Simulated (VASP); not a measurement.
# Al8H in VASP: relaxation of the atoms with PBE

Aim: the relaxation of the atoms of Al8H with PBE.

Everything below comes from runs of VASP 6.6.1. Logs are shortened: lines on timing, memory, paths and dates and some standing lists are left out, and cuts for length are marked.

### 1 The cell of the first run

The cell holds a slab with vacuum, 9 atoms: a = 2.854 Å, b = 2.854 Å, c = 31.975 Å, α = 90.00°, β = 90.00°, γ = 120.00°.

### 2 Relaxation of the atoms, PBE

File INCAR:

```
PREC = Accurate
ENCUT = 520
EDIFF = 1E-7
ISMEAR = 0
SIGMA = 0.1
LREAL = False
LASPH = True
NELM = 80
ALGO = Normal
ISIF = 2
LWAVE = False
LCHARG = False
LDIPOL = True
IDIPOL = 3
DIPOL = 0.5 0.5 0.415
GGA = PE
IBRION = 2
NSW = 50
EDIFFG = -0.025
```

File KPOINTS:

```
regular mesh
0
Gamma
  9 9 1
```

File POSCAR:

```
Al8H
1.0
    2.8535431553      0.0000000000      0.0000000000
   -1.4267715776      2.4712408633      0.0000000000
    0.0000000000      0.0000000000     31.9749291745
Al H
8 1
Selective dynamics
Direct
    0.3333333333      0.6666666667      0.1250980097  F F F
    0.0000000000      0.0000000000      0.1984481219  F F F
    0.6666666667      0.3333333333      0.2717982342  F F F
    0.0000000000      0.0000000000      0.3451483464  F F F
    0.3333333333      0.6666666667      0.4179223923  F F F
    0.0000000000      0.0000000000      0.4916598226  F F F
    0.6666666667      0.3333333333      0.5654146322  F F F
    0.0000000000      0.0000000000      0.6403432221  T T T
    0.8333333333      0.1666666667      0.6799506423  F F T
```

Potentials or basis: VASP PAW PBE potentials, release 64 (Al, H).

On the command line:

```
$ cat potpaw_PBE.64/Al/POTCAR potpaw_PBE.64/H/POTCAR > POTCAR
$ mpirun -np 1 vasp_std > vasp.out
```

OUTCAR:

```text
PREC = Accurate
   ENCUT = 520
   EDIFF = 1E-7
   ISMEAR = 0
   LREAL = False
   LASPH = True
   NELM = 80
   ISIF = 2
   GGA = PE
   IBRION = 2
   NSW = 50
   EDIFFG = -0.025

 ion  position               nearest neighbor table
   1  0.333  0.667  0.125-   2 2.87   2 2.87   2 2.87
   2  0.000  0.000  0.198-   1 2.87   1 2.87   1 2.87   3 2.87   3 2.87   3 2.87
   3  0.667  0.333  0.272-   4 2.87   4 2.87   4 2.87   2 2.87   2 2.87   2 2.87
   4  0.000  0.000  0.345-   5 2.85   5 2.85   5 2.85   3 2.87   3 2.87   3 2.87
   5  0.333  0.667  0.418-   4 2.85   4 2.85   4 2.85   6 2.88   6 2.88   6 2.88
   6  0.000  0.000  0.492-   5 2.88   5 2.88   5 2.88   7 2.88   7 2.88   7 2.88
   7  0.667  0.333  0.565-   6 2.88   6 2.88   6 2.88   8 2.91   8 2.91   8 2.91
   8  0.000  0.000  0.640-   9 1.51   7 2.91   7 2.91   7 2.91
   9  0.833  0.167  0.680-   8 1.51

  LATTYP: Found a hexagonal cell.
 ALAT       =     2.8535431553
 C/A-ratio  =    11.2053427736

  Lattice vectors:

 A1 = (   2.8535431553,   0.0000000000,   0.0000000000)
 A2 = (  -1.4267715776,   2.4712408633,   0.0000000000)
 A3 = (   0.0000000000,   0.0000000000,  31.9749291745)

Analysis of symmetry for initial positions (statically):
=====================================================================
 Subroutine PRICEL returns:
 Original cell was already a primitive cell.

 Routine SETGRP: Setting up the symmetry group for a
 hexagonal supercell.

 Subroutine GETGRP returns: Found  2 space group operations
 (whereof  2 operations were pure point group operations)
 out of a pool of 24 trial point group operations.

The static configuration has the point symmetry C_1h.

Analysis of symmetry for dynamics (positions and initial velocities):
=====================================================================
 Subroutine PRICEL returns:
 Original cell was already a primitive cell.

 Routine SETGRP: Setting up the symmetry group for a
 hexagonal supercell.

 Subroutine GETGRP returns: Found  2 space group operations
 (whereof  2 operations were pure point group operations)
 out of a pool of 24 trial point group operations.

The dynamic configuration has the point symmetry C_1h.

Analysis of constrained symmetry for selective dynamics:
=====================================================================
 Subroutine PRICEL returns:
 Original cell was already a primitive cell.

 Routine SETGRP: Setting up the symmetry group for a
 hexagonal supercell.

 Subroutine GETGRP returns: Found  2 space group operations
 (whereof  2 operations were pure point group operations)
 out of a pool of 24 trial point group operations.

The constrained configuration has the point symmetry C_1h.

 Subroutine INISYM returns: Found  2 space group operations
 (whereof  2 operations are pure point group operations),
 and found     1 'primitive' translations

----------------------------------------------------------------------------------------

                                     Primitive cell

  volume of cell :     225.4806

  direct lattice vectors                    reciprocal lattice vectors
     2.853543155  0.000000000  0.000000000     0.350441520  0.202327506  0.000000000
    -1.426771578  2.471240863  0.000000000     0.000000000  0.404655012  0.000000000
     0.000000000  0.000000000 31.974929175     0.000000000  0.000000000  0.031274502

  length of vectors
     2.853543155  2.853543155 31.974929175     0.404655012  0.404655012  0.031274502

  position of ions in fractional coordinates (direct lattice)
     0.333333333  0.666666667  0.125098010
     0.000000000  0.000000000  0.198448122
     0.666666667  0.333333333  0.271798234
     0.000000000  0.000000000  0.345148346
     0.333333333  0.666666667  0.417922392
     0.000000000  0.000000000  0.491659823
     0.666666667  0.333333333  0.565414632
     0.000000000  0.000000000  0.640343222
     0.833333333  0.166666667  0.679950642

  ion indices of the primitive-cell ions
   primitive index   ion index
                 1           1
                 2           2
                 3           3
                 4           4
                 5           5
                 6           6
                 7           7
                 8           8
                 9           9

----------------------------------------------------------------------------------------

 KPOINTS: regular mesh

Automatic generation of k-mesh.
 Grid dimensions read from file:
 generate k-points for:    9    9    1

 Generating k-lattice:

  Cartesian coordinates                     Fractional coordinates (reciprocal lattice)
     0.038937947  0.022480834  0.000000000     0.111111111 -0.000000000  0.000000000
     0.000000000  0.044961668  0.000000000     0.000000000  0.111111111  0.000000000
     0.000000000  0.000000000  0.031274502     0.000000000  0.000000000  1.000000000

  Length of vectors
     0.044961668  0.044961668  0.031274502

  Shift w.r.t. Gamma in fractional coordinates (k-lattice)
     0.000000000  0.000000000  0.000000000

 Subroutine IBZKPT returns following result:
 ===========================================

 Found     25 irreducible k-points:

 Following reciprocal coordinates:
            Coordinates               Weight
  0.000000  0.000000  0.000000      1.000000
  0.111111  0.000000  0.000000      4.000000
 -0.111111  0.111111  0.000000      2.000000
  0.222222  0.000000  0.000000      4.000000
 -0.222222  0.222222  0.000000      2.000000
  0.333333  0.000000  0.000000      4.000000
[... 16 lines left out ...]
 -0.222222 -0.444444  0.000000      4.000000
  0.444444  0.333333  0.000000      4.000000
   k-points           NKPTS =     25   k-points in BZ     NKDIM =     25   number of bands    NBANDS=     17
   number of dos      NEDOS =    301   number of ions     NIONS =      9
   total plane-waves  NPLWV = 138240
   dimension x,y,z NGX =    24 NGY =   24 NGZ =  240
   dimension x,y,z NGXF=    48 NGYF=   48 NGZF=  480
   ions per type =               8   1
   NGX,Y,Z   is equivalent  to a cutoff of  13.98, 13.98, 12.48 a.u.
   NGXF,Y,Z  is equivalent  to a cutoff of  27.96, 27.96, 24.96 a.u.
 SYSTEM =  unknown system
   PREC   = accura    normal or accurate (medium, high low for compatibility)
   ISTART =      0    job   : 0-new  1-cont  2-samecut
   ICHARG =      2    charge: 1-file 2-atom 10-const
   ISPIN  =      1    spin polarized calculation?
   LNONCOLLINEAR =      F non collinear calculations
   LSORBIT =      F    spin-orbit coupling
   LASPH  =      T    aspherical Exc in radial PAW
   ENCUT  =  520.0 eV  38.22 Ry    6.18 a.u.   5.31  5.31 59.45*2*pi/ulx,y,z
   NELM   =     80;   NELMIN=  2; NELMDL= -5     # of ELM steps
   EDIFF  = 0.1E-06   stopping-criterion for ELM
   LREAL  =      F    real-space projection
   EDIFFG = -.3E-01   stopping-criterion for IOM
   NSW    =     50    number of steps for IOM
   IBRION =      2    ionic relax: 0-MD 1-quasi-New 2-CG
   NFREE  =      1    steps in history (QN), initial steepest desc. (CG)
   ISIF   =      2    stress and relaxation
   ISYM   =      2    0-nonsym 1-usesym 2-fastsym
   POTIM  = 0.5000    time-step for ionic-motion
   TEBEG  =    0.0;   TEEND  =   0.0 temperature during run
   PSTRESS=    0.0 pullay stress
   NELECT =      25.0000    total number of electrons
   NUPDOWN=      -1.0000    fix difference up-down
   EMIN   =  10.00;   EMAX   =-10.00  energy-range for DOS
   EFERMI =   0.00;   METHOD = LEGACY
   ISMEAR =     0;   SIGMA  =   0.10  broadening in eV -4-tet -1-fermi 0-gaus
   EFERMI_NEDOS =   21; number of points for ismear=-14 and -15
   IALGO  =     38    algorithm
   IMIX   =      4    mixing-type and parameters
     AMIX     =   0.40;   BMIX     =  1.00
     AMIX_MAG =   1.60;   BMIX_MAG =  1.00
  volume/ion in A,a.u.               =      25.05       169.07
  Fermi-wavevector in a.u.,A,eV,Ry     =   0.786475  1.486223  8.415795  0.618544
  Thomas-Fermi vector in A             =   1.891021
   LORBIT       =      0    0 simple, 1 ext, 2 COOP (PROOUT), +10 PAW based schemes
   GGA     = PE    functional components
   LHFCALC =     F    Hartree Fock is set to
   AEXX    =    0.0000 exact exchange contribution
   IVDW    =     0    specifies the selected vdW correction
   LEPSILON=     F    determine dielectric tensor
   LRPA    =     F    only Hartree local field effects (RPA)
 conjugate gradient relaxation of ions
 non-spin polarized calculation
 Gauss-broadening in eV      SIGMA  =   0.10
  energy-cutoff  :      520.00
  volume of cell :      225.48
 maximum number of plane-waves:      6109
 NGX is ok and might be reduce to    24
   NGX = 11   NGY = 11   NGZ =119

 dipolmoment           0.000000      0.000000     -0.057069 electrons x Angstroem

--------------------------------------- Ionic step        1  -------------------------------------------

 number of electron      25.0000001 magnetization

 Free energy of the ion-electron system (eV)
  ---------------------------------------------------
  ext. energy  EPLUGINS =         0.00000000
  ---------------------------------------------------
  free energy    TOTEN  =       -31.96638326 eV

  energy without entropy =      -31.94343904  energy(sigma->0) =      -31.95491115

------------------------ aborting loop because EDIFF is reached ----------------------------------------

  FORCE on cell =-STRESS in cart. coord.  units (eV):
  Direction    XX          YY          ZZ          XY          YZ          ZX
  --------------------------------------------------------------------------------------
  -------------------------------------------------------------------------------------
  Total       -0.6615870     -0.6447175      2.3307211      0.0146094      0.6869018     -1.1897488
  in kB       -4.7009800     -4.5811120     16.5611990      0.1038087      4.8808576     -8.4538931
  external PRESSURE =       2.4263690 kB  Pullay stress =       0.0000000 kB
[... 331 lines left out ...]
--------------------------------------- Ionic step        9  -------------------------------------------

 number of electron      25.0000001 magnetization

 dipolmoment           0.000000      0.000000      0.039283 electrons x Angstroem

 Free energy of the ion-electron system (eV)
  ---------------------------------------------------
  ext. energy  EPLUGINS =         0.00000000
  ---------------------------------------------------
  free energy    TOTEN  =       -32.07915183 eV

  energy without entropy =      -32.05489204  energy(sigma->0) =      -32.06702193

 E-fermi :   2.8829     XC(G=0):  -6.6695

 val. band max:        2.8606895332   @ k =   0.4444   0.0000   0.0000
 cond. band min:       2.8830788000   @ k =   0.4444   0.3333   0.0000
 fundamental gap:      0.0223892668
 Fermi energy:         2.8829002537

 k-point     1 :       0.0000    0.0000    0.0000
  band No.  band energies     occupation
      1      -8.1748      2.00000
      2      -7.8986      2.00000
      3      -7.4903      2.00000
      4      -6.8561      2.00000
      5      -6.0982      2.00000
      6      -5.1648      2.00000
[... 457 lines left out ...]
      4      -1.4809      2.00000
      5      -0.8660      2.00000
      6      -0.1859      2.00000
[... 9 lines left out ...]
     16       2.9232      0.56855
     17       3.4619      0.00000

 [... further k-points ...]

------------------------ aborting loop because EDIFF is reached ----------------------------------------

 vacuum level on the upper side and lower side of the slab       (xc-potential included)         0.454        -0.614

  FORCE on cell =-STRESS in cart. coord.  units (eV):
  Direction    XX          YY          ZZ          XY          YZ          ZX
  --------------------------------------------------------------------------------------
  -------------------------------------------------------------------------------------
  Total       -1.1053739     -0.7771460      0.6069494      0.2842537      0.1840046     -0.3187053
  in kB       -7.8543574     -5.5220974      4.3127465      2.0197964      1.3074652     -2.2645961
  external PRESSURE =      -3.0212361 kB  Pullay stress =       0.0000000 kB
[... 24 lines left out ...]
  FREE ENERGIE OF THE ION-ELECTRON SYSTEM (eV)
  ---------------------------------------------------
  free  energy   TOTEN  =       -32.0791518258 eV

  energy  without entropy=      -32.0548920439  energy(sigma->0) =      -32.06702193

 reached required accuracy - stopping structural energy minimisation

 vacuum level on the upper side and lower side of the slab         7.888         6.824
```

It took 36 min on 1 thread of Intel Xeon 8259CL, shared host; peak memory 0.42 GiB.

Results:

- Free energy: -32.0792 eV
- Energy gained by relaxing: 12.5 meV/atom
- Ionic steps: 9

The path:
```
step  energy change (eV)  largest force on free atoms (eV/Å)  pressure (GPa)
   1              0.0000                              1.8527            0.24
   2             -0.1102                              0.2111           -0.31
   3             -0.1121                              0.0340           -0.26
   4             -0.1120                              0.0458           -0.26
   5             -0.1121                              0.0337           -0.26
   6             -0.1122                              0.0373           -0.26
   7             -0.1122                              0.0356           -0.26
   8             -0.1125                              0.0302           -0.28
   9             -0.1128                              0.0202           -0.30
```

Final structure:
```
Al H
1.0
     2.85354    0.00000    0.00000
    -1.42677    2.47124    0.00000
     0.00000    0.00000   31.97493
Al H
8 1
Cartesian
  0.0000 1.6475 4.0000
  0.0000 0.0000 6.3454
  1.4268 0.8237 8.6907
  0.0000 0.0000 11.0361
  0.0000 1.6475 13.3630
  0.0000 0.0000 15.7208
  1.4268 0.8237 18.0791
  -1.3756 2.4417 20.4193
  2.1402 0.4119 21.8098
```

Caveat: the highest band isn't always empty, so the run may have too few bands.

Checking the settings:

There is a warning in the output of the VASP run above:

```
Your highest band is occupied at some k-points! Unless you are
performing a calculation for an insulator or semiconductor, without
unoccupied bands, you have included TOO FEW BANDS!! Please increase
the parameter NBANDS in file INCAR to ensure that the highest band
is unoccupied at all k-points. It is always recommended to include
a few unoccupied bands to accelerate the convergence of
molecular-dynamics runs (even for insulators or semiconductors),
since the presence of unoccupied bands improves wavefunction
prediction and helps to suppress 'band-crossings'.
```

With 17 bands the highest one wasn't always empty. A run without an empty band can't tell whether further states should be occupied, and if they should, its results are off.

So the calculation was run again with this line in the INCAR, all else as before:

```
NBANDS = 24
```

The warning no longer appears.

|  | first run | second run |
| --- | --- | --- |
| energy per atom, σ → 0 (eV) | -3.5630 | -3.5630 |
| pressure (GPa) | -0.30 | -0.34 |

Here the changes are small in absolute terms, which could only be known by checking.

Both runs used VASP 6.6.1, the later one in a build with local bug fixes. The second took 35 min on one core of an Intel Xeon Platinum 8375C, on a shared host.
